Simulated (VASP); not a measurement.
# TlOsS3 (Pm-3m) in VASP: notebook, part 2 of 2

VASP 6.6.1. The steps go on from the part before.

## 4. Relaxation of cell and atoms, PBEsol

This run uses another cell than the first one, of 24.70 Å³/atom, 1.227 times its volume.

Contents of INCAR:

```
PREC = Accurate
ENCUT = 600
EDIFF = 1E-7
ISMEAR = -1
SIGMA = 0.02
LREAL = F
LASPH = T
NELM = 60
ALGO = Normal
ISIF = 3
LWAVE = F
LCHARG = F
GGA = PS
IBRION = 2
NSW = 100
EDIFFG = -0.01
```

Contents of KPOINTS:

```
regular mesh
0
Gamma
  4 4 4
```

Contents of POSCAR:

```
TlOsS3
1.0
    4.9797000000      0.0000000000      0.0000000000
    0.0000000000      4.9797000000      0.0000000000
    0.0000000000      0.0000000000      4.9797000000
Tl Os S
1 1 3
Direct
    0.0000000000      0.0000000000      0.0000000000
    0.5000000000      0.5000000000      0.5000000000
    0.5000000000      0.5000000000      0.0000000000
    0.5000000000      0.0000000000      0.5000000000
    0.0000000000      0.5000000000      0.5000000000
```

Potentials or basis: VASP PAW PBE potentials, release 64 (Tl_d, Os, S).

Run with:

```sh
cat potpaw_PBE.64/Tl_d/POTCAR potpaw_PBE.64/Os/POTCAR potpaw_PBE.64/S/POTCAR > POTCAR
mpirun -np 1 vasp_std > vasp.out
```

OUTCAR:

```text
PREC = Accurate
   ENCUT = 600
   EDIFF = 1E-7
   ISMEAR = -1
   LREAL = F
   LASPH = T
   NELM = 60
   ISIF = 3
   GGA = PS
   IBRION = 2
   NSW = 100
   EDIFFG = -0.01

 ion  position               nearest neighbor table
   1  0.000  0.000  0.000-
   2  0.500  0.500  0.500-   3 2.49   4 2.49   5 2.49   3 2.49   4 2.49   5 2.49
   3  0.500  0.500  0.000-   2 2.49   2 2.49
   4  0.500  0.000  0.500-   2 2.49   2 2.49
   5  0.000  0.500  0.500-   2 2.49   2 2.49

  LATTYP: Found a simple cubic cell.
 ALAT       =     4.9797000000

  Lattice vectors:

 A1 = (   4.9797000000,   0.0000000000,   0.0000000000)
 A2 = (   0.0000000000,   4.9797000000,   0.0000000000)
 A3 = (   0.0000000000,   0.0000000000,   4.9797000000)

Analysis of symmetry for initial positions (statically):
=====================================================================
 Subroutine PRICEL returns:
 Original cell was already a primitive cell.

 Routine SETGRP: Setting up the symmetry group for a
 simple cubic supercell.

 Subroutine GETGRP returns: Found 48 space group operations
 (whereof 48 operations were pure point group operations)
 out of a pool of 48 trial point group operations.

The static configuration has the point symmetry O_h .

Analysis of symmetry for dynamics (positions and initial velocities):
=====================================================================
 Subroutine PRICEL returns:
 Original cell was already a primitive cell.

 Routine SETGRP: Setting up the symmetry group for a
 simple cubic supercell.

 Subroutine GETGRP returns: Found 48 space group operations
 (whereof 48 operations were pure point group operations)
 out of a pool of 48 trial point group operations.

The dynamic configuration has the point symmetry O_h .

 Subroutine INISYM returns: Found 48 space group operations
 (whereof 48 operations are pure point group operations),
 and found     1 'primitive' translations

----------------------------------------------------------------------------------------

                                     Primitive cell

  volume of cell :     123.4837

  direct lattice vectors                    reciprocal lattice vectors
     4.979700000  0.000000000  0.000000000     0.200815310  0.000000000  0.000000000
     0.000000000  4.979700000  0.000000000     0.000000000  0.200815310  0.000000000
     0.000000000  0.000000000  4.979700000     0.000000000  0.000000000  0.200815310

  length of vectors
     4.979700000  4.979700000  4.979700000     0.200815310  0.200815310  0.200815310

  position of ions in fractional coordinates (direct lattice)
     0.000000000  0.000000000  0.000000000
     0.500000000  0.500000000  0.500000000
     0.500000000  0.500000000  0.000000000
     0.500000000  0.000000000  0.500000000
     0.000000000  0.500000000  0.500000000

  ion indices of the primitive-cell ions
   primitive index   ion index
                 1           1
                 2           2
                 3           3
                 4           4
                 5           5

----------------------------------------------------------------------------------------

 KPOINTS: regular mesh

Automatic generation of k-mesh.
 Grid dimensions read from file:
 generate k-points for:    4    4    4

 Generating k-lattice:

  Cartesian coordinates                     Fractional coordinates (reciprocal lattice)
     0.050203828  0.000000000  0.000000000     0.250000000  0.000000000  0.000000000
     0.000000000  0.050203828  0.000000000     0.000000000  0.250000000  0.000000000
     0.000000000  0.000000000  0.050203828     0.000000000  0.000000000  0.250000000

  Length of vectors
     0.050203828  0.050203828  0.050203828

  Shift w.r.t. Gamma in fractional coordinates (k-lattice)
     0.000000000  0.000000000  0.000000000

 Subroutine IBZKPT returns following result:
 ===========================================

 Found     10 irreducible k-points:

 Following reciprocal coordinates:
            Coordinates               Weight
  0.000000  0.000000  0.000000      1.000000
  0.250000  0.000000  0.000000      6.000000
  0.500000  0.000000  0.000000      3.000000
  0.250000  0.250000  0.000000     12.000000
  0.500000  0.250000  0.000000     12.000000
  0.500000  0.500000  0.000000      3.000000
  0.250000  0.250000  0.250000      8.000000
  0.500000  0.250000  0.250000     12.000000
  0.500000  0.500000  0.250000      6.000000
  0.500000  0.500000  0.500000      1.000000
   k-points           NKPTS =     10   k-points in BZ     NKDIM =     10   number of bands    NBANDS=     23
   number of dos      NEDOS =    301   number of ions     NIONS =      5
   total plane-waves  NPLWV =  64000
   dimension x,y,z NGX =    40 NGY =   40 NGZ =   40
   dimension x,y,z NGXF=    80 NGYF=   80 NGZF=   80
   ions per type =               1   1   3
   NGX,Y,Z   is equivalent  to a cutoff of  13.35, 13.35, 13.35 a.u.
   NGXF,Y,Z  is equivalent  to a cutoff of  26.71, 26.71, 26.71 a.u.
 SYSTEM =  unknown system
   PREC   = accura    normal or accurate (medium, high low for compatibility)
   ISTART =      0    job   : 0-new  1-cont  2-samecut
   ICHARG =      2    charge: 1-file 2-atom 10-const
   ISPIN  =      1    spin polarized calculation?
   LNONCOLLINEAR =      F non collinear calculations
   LSORBIT =      F    spin-orbit coupling
   LASPH  =      T    aspherical Exc in radial PAW
   ENCUT  =  600.0 eV  44.10 Ry    6.64 a.u.   9.95  9.95  9.95*2*pi/ulx,y,z
   NELM   =     60;   NELMIN=  2; NELMDL= -5     # of ELM steps
   EDIFF  = 0.1E-06   stopping-criterion for ELM
   LREAL  =      F    real-space projection
   EDIFFG = -.1E-01   stopping-criterion for IOM
   NSW    =    100    number of steps for IOM
   IBRION =      2    ionic relax: 0-MD 1-quasi-New 2-CG
   NFREE  =      1    steps in history (QN), initial steepest desc. (CG)
   ISIF   =      3    stress and relaxation
   ISYM   =      2    0-nonsym 1-usesym 2-fastsym
   POTIM  = 0.5000    time-step for ionic-motion
   TEBEG  =    0.0;   TEEND  =   0.0 temperature during run
   PSTRESS=    0.0 pullay stress
   NELECT =      39.0000    total number of electrons
   NUPDOWN=      -1.0000    fix difference up-down
   EMIN   =  10.00;   EMAX   =-10.00  energy-range for DOS
   EFERMI =   0.00;   METHOD = LEGACY
   ISMEAR =    -1;   SIGMA  =   0.02  broadening in eV -4-tet -1-fermi 0-gaus
   EFERMI_NEDOS =   21; number of points for ismear=-14 and -15
   IALGO  =     38    algorithm
   IMIX   =      4    mixing-type and parameters
     AMIX     =   0.40;   BMIX     =  1.00
     AMIX_MAG =   1.60;   BMIX_MAG =  1.00
  volume/ion in A,a.u.               =      24.70       166.66
  Fermi-wavevector in a.u.,A,eV,Ry     =   1.114876  2.106810 16.911337  1.242948
  Thomas-Fermi vector in A             =   2.251475
   LORBIT       =      0    0 simple, 1 ext, 2 COOP (PROOUT), +10 PAW based schemes
   GGA     = PS    functional components
   LHFCALC =     F    Hartree Fock is set to
   AEXX    =    0.0000 exact exchange contribution
   IVDW    =     0    specifies the selected vdW correction
   LEPSILON=     F    determine dielectric tensor
   LRPA    =     F    only Hartree local field effects (RPA)
 conjugate gradient relaxation of ions
 non-spin polarized calculation
  energy-cutoff  :      600.00
  volume of cell :      123.48
 maximum number of plane-waves:      4224
 NGX is ok and might be reduce to    40
   NGX = 19   NGY = 19   NGZ = 19

--------------------------------------- Ionic step        1  -------------------------------------------

 number of electron      39.0000008 magnetization

 Free energy of the ion-electron system (eV)
  ---------------------------------------------------
  ext. energy  EPLUGINS =         0.00000000
  ---------------------------------------------------
  free energy    TOTEN  =       -25.83072494 eV

  energy without entropy =      -25.81422442  energy(sigma->0) =      -25.82247468

 E-fermi :   3.3837     XC(G=0):  -9.7329

 val. band max:        3.3717402458   @ k =   0.5000   0.2500   0.0000
 cond. band min:       3.4050771620   @ k =   0.5000   0.2500   0.0000
 fundamental gap:      0.0333369162
 Fermi energy:         3.3837345777

 k-point     1 :       0.0000    0.0000    0.0000
  band No.  band energies     occupation
      1      -9.7305      2.00000
      2      -8.3921      2.00000
      3      -8.3921      2.00000
      4      -6.9453      2.00000
      5      -6.9453      2.00000
      6      -6.9453      2.00000
[... 324 lines left out ...]
  energy  without entropy=      -26.6279852365  energy(sigma->0) =      -26.63208720

--------------------------------------- Ionic step        3  -------------------------------------------

 number of electron      39.0000000 magnetization

 Free energy of the ion-electron system (eV)
  ---------------------------------------------------
  ext. energy  EPLUGINS =         0.00000000
  ---------------------------------------------------
  free energy    TOTEN  =       -26.86585285 eV

  energy without entropy =      -26.85791449  energy(sigma->0) =      -26.86188367

 E-fermi :   5.6203     XC(G=0): -10.6896

 val. band max:        5.6094712251   @ k =   0.2500   0.2500   0.0000
 cond. band min:       5.6387957598   @ k =   0.5000   0.5000   0.5000
 fundamental gap:      0.0293245347
 Fermi energy:         5.6203479144

 k-point     1 :       0.0000    0.0000    0.0000
  band No.  band energies     occupation
      1      -8.8796      2.00000
      2      -7.0229      2.00000
      3      -7.0229      2.00000
      4      -4.8736      2.00000
      5      -4.8736      2.00000
      6      -4.8736      2.00000
[... 281 lines left out ...]
  FREE ENERGIE OF THE ION-ELECTRON SYSTEM (eV)
  ---------------------------------------------------
  free  energy   TOTEN  =       -26.8658528473 eV

  energy  without entropy=      -26.8579144943  energy(sigma->0) =      -26.86188367

 reached required accuracy - stopping structural energy minimisation
```

OSZICAR:

```text
N       E                     dE             d eps       ncg     rms          rms(c)
DAV:   1     0.248649124540E+03    0.24865E+03   -0.19393E+04   460   0.165E+03
DAV:   2    -0.608036431802E+01   -0.25473E+03   -0.25024E+03   545   0.361E+02
DAV:   3    -0.284767313463E+02   -0.22396E+02   -0.21851E+02   579   0.836E+01
[... 36 lines left out ...]
DAV:   7    -0.268658664475E+02    0.22688E-03   -0.15449E-03   606   0.280E-01    0.125E-01
DAV:   8    -0.268658552054E+02    0.11242E-04   -0.11933E-04   586   0.802E-02    0.461E-02
DAV:   9    -0.268658552071E+02   -0.16817E-08   -0.31684E-05   643   0.412E-02    0.159E-02
DAV:  10    -0.268658528822E+02    0.23249E-05   -0.54563E-06   624   0.155E-02    0.668E-03
DAV:  11    -0.268658528473E+02    0.34931E-07   -0.30731E-07   448   0.325E-03
   3 F= -.26865853E+02 E0= -.26861884E+02  d E =-.103513E+01
```

It took 53 s on 1 thread of Intel Xeon 6975P-C (Granite Rapids), shared host; peak memory 0.27 GiB.

What came out:

```yaml
Free_energy: -26.8659 eV
Relaxed_volume: 20.24 Å³/atom
Relaxed_cell: a = 4.660 Å, b = 4.660 Å, c = 4.660 Å, α = 90.00°, β = 90.00°, γ = 90.00°
Space_group_after_relaxing_to_0.05_Å: Pm-3m (No. 221)
Energy_gained_by_relaxing: 207.0 meV/atom
Ionic_steps: 3
Pressure_after_relaxing: -0.1 GPa
```

Step by step:
| step | energy change (eV) | largest force (eV/Å) | pressure (GPa) | volume (Å³) |
| --- | --- | --- | --- | --- |
| 1 | 0.0000 | 0.0000 | -12.04 | 123.48 |
| 2 | -0.8055 | 0.0000 | 10.10 | 93.20 |
| 3 | -1.0351 | 0.0000 | -0.07 | 101.21 |

Final structure:
```cif
data_structure
_symmetry_space_group_name_H-M 'P 1'
_symmetry_Int_Tables_number 1
_cell_length_a 4.6602
_cell_length_b 4.6602
_cell_length_c 4.6602
_cell_angle_alpha 90.000
_cell_angle_beta 90.000
_cell_angle_gamma 90.000
_cell_volume 101.21
loop_
_atom_site_label
_atom_site_type_symbol
_atom_site_fract_x
_atom_site_fract_y
_atom_site_fract_z
_atom_site_occupancy
Tl1 Tl 0.00000 0.00000 0.00000 1
Os1 Os 0.50000 0.50000 0.50000 1
S1 S 0.50000 0.50000 0.00000 1
S2 S 0.50000 0.00000 0.50000 1
S3 S 0.00000 0.50000 0.50000 1
```

Caveat: the volume moved by over 15 % at a fixed basis, so the end points are rough; the bands computed are all filled at some k points, so no gap is given; the PAW data sets were made with another functional, which shifts forces and pressure a little; spin-orbit coupling is left out, which moves the levels of the heavy elements.

## 5. The runs side by side

```tsv
task	cell	k mesh	cutoff (eV)	smearing	gap on the mesh (eV)	pressure (GPa)
single point	a = 4.651 Å, 5 atoms	4 × 4 × 4	520	fermi-dirac 0.02 eV	none	0.5
single point	a = 4.651 Å, 5 atoms	6 × 6 × 6	520	gaussian 0.08 eV	none	0.8
relaxation of cell and atoms	relaxed from a = 4.980 Å, 5 atoms	4 × 4 × 4	600	fermi-dirac 0.02 eV	-	-0.1
```

Alike in all rows: level PBEsol; potentials or basis VASP PAW PBE potentials, release 64 (Tl_d, Os, S); no spin polarisation.

Caveats: the PAW data sets were made with another functional, which shifts forces and pressure a little; spin-orbit coupling is left out, which moves the levels of the heavy elements; the volume moved by over 15 % at a fixed basis, so the end points are rough (some runs); the bands computed are all filled at some k points, so no gap is given (some runs).

Total energies depend on the potentials used, so only differences within one code and one set of settings carry meaning.

Refining the calculation:

There is a warning in the output of one of the VASP runs behind these results (TlOsS3, PBEsol, 4×4×4 mesh):

```
Your highest band is occupied at some k-points! Unless you are
performing a calculation for an insulator or semiconductor, without
unoccupied bands, you have included TOO FEW BANDS!! Please increase
the parameter NBANDS in file INCAR to ensure that the highest band
is unoccupied at all k-points. It is always recommended to include
a few unoccupied bands to accelerate the convergence of
molecular-dynamics runs (even for insulators or semiconductors),
since the presence of unoccupied bands improves wavefunction
prediction and helps to suppress 'band-crossings'.
```

With 23 bands the highest one wasn't always empty. A run without an empty band can't tell whether further states should be occupied, and if they should, its results are off.

So the calculation was run again with this line in the INCAR, all else as before:

```
NBANDS = 33
```

The warning no longer appears.

|  | first run | second run |
| --- | --- | --- |
| energy per atom, σ → 0 (eV) | -5.3724 | -5.3724 |
| relaxed volume per atom (Å³) | 20.24 | 20.24 |
| relaxed length of the first cell vector (Å) | 4.660 | 4.660 |

Here the values hardly move, which could only be known by checking.

Both runs used VASP 6.6.1, the later one in a build with local bug fixes. The second took 70 s on one core of an Intel Xeon 6975P-C, on a shared host.
